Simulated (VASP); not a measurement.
The system is Mn.

```
Mn
1.0
     2.50711    0.00000    0.00000
    -1.25356    2.17122    0.00000
     0.00000    0.00000    8.32627
Mn
4
Direct
  0.66667 0.33333 0.13257
  0.33333 0.66667 0.63257
  0.66667 0.33333 0.36743
  0.33333 0.66667 0.86743
```

This isn't the form of Mn at room conditions, which is a 58-atom cubic cell.

```yaml
Program: VASP 6.6.1
Task: relaxation of cell and atoms
Functional: PBE
Potentials_or_basis: VASP PAW PBE potentials, release 64 (Mn_pv)
Cutoff: 500 eV
k_mesh: 18 × 18 × 6
Occupations: gaussian, width 0.1 eV
Spin: no spin polarisation
```

At the start: pressure 1.4 GPa; volume 11.33 Å³/atom.

Problem. Where does the relaxation end?

Solution. Over 6 steps the energy falls by 4.6 meV/atom and the volume is 11.29 Å³/atom (-0.4 %); space group P6_3/mmc (No. 194, to 0.1 Å) before and after.

Step by step:
```tsv
step	energy change (eV)	largest force (eV/Å)	pressure (GPa)	volume (Å³)
1	0.0000	0.4648	1.41	45.32
2	0.0066	0.2111	-5.15	45.98
3	-0.0139	0.0883	-1.72	45.60
4	-0.0172	0.0426	0.93	44.99
5	-0.0175	0.0521	0.33	45.12
6	-0.0182	0.0039	0.00	45.14
```

Final structure:
```yaml
crystal:
  lattice:
    - [2.49844, 0.00000, 0.00000]
    - [-1.24922, 2.16371, 0.00000]
    - [0.00000, 0.00000, 8.35074]
  atoms:
    - { symbol: Mn, position: [0.66667, 0.33333, 0.13032] }
    - { symbol: Mn, position: [0.33333, 0.66667, 0.63032] }
    - { symbol: Mn, position: [0.66667, 0.33333, 0.36968] }
    - { symbol: Mn, position: [0.33333, 0.66667, 0.86968] }
```

Caveat: the highest band isn't always empty, so the run may have too few bands; atoms lie so close that the PAW spheres overlap strongly, which falsifies energies and pressures; the run has no spin polarisation.

The PBE cell relaxation behind this (4 atoms in its input) needed 10 min of wall time on one MPI rank of virtual AMD Turin. The command was `mpirun -np 1 vasp_std > vasp.out`. The host was shared, so the time is rough.

Refining the calculation:

There is a warning in the output of the VASP run above:

```
Your highest band is occupied at some k-points! Unless you are
performing a calculation for an insulator or semiconductor, without
unoccupied bands, you have included TOO FEW BANDS!! Please increase
the parameter NBANDS in file INCAR to ensure that the highest band
is unoccupied at all k-points. It is always recommended to include
a few unoccupied bands to accelerate the convergence of
molecular-dynamics runs (even for insulators or semiconductors),
since the presence of unoccupied bands improves wavefunction
prediction and helps to suppress 'band-crossings'.
```

With 31 bands the highest one wasn't always empty. A run without an empty band can't tell whether further states should be occupied, and if they should, its results are off.

So the calculation was run again with this line in the INCAR, all else as before:

```
NBANDS = 44
```

The warning no longer appears.

|  | first run | second run |
| --- | --- | --- |
| relaxed volume per atom (Å³) | 11.29 | 11.29 |
| relaxed length of the first cell vector (Å) | 2.498 | 2.499 |
| relaxed length of the third cell vector (Å) | 8.351 | 8.350 |

Here the values hardly move, which could only be known by checking.

Both runs used VASP 6.6.1, the later one in a build with local bug fixes. The second took 5.9 min on one core of an Intel Xeon 6975P-C, on a shared host.
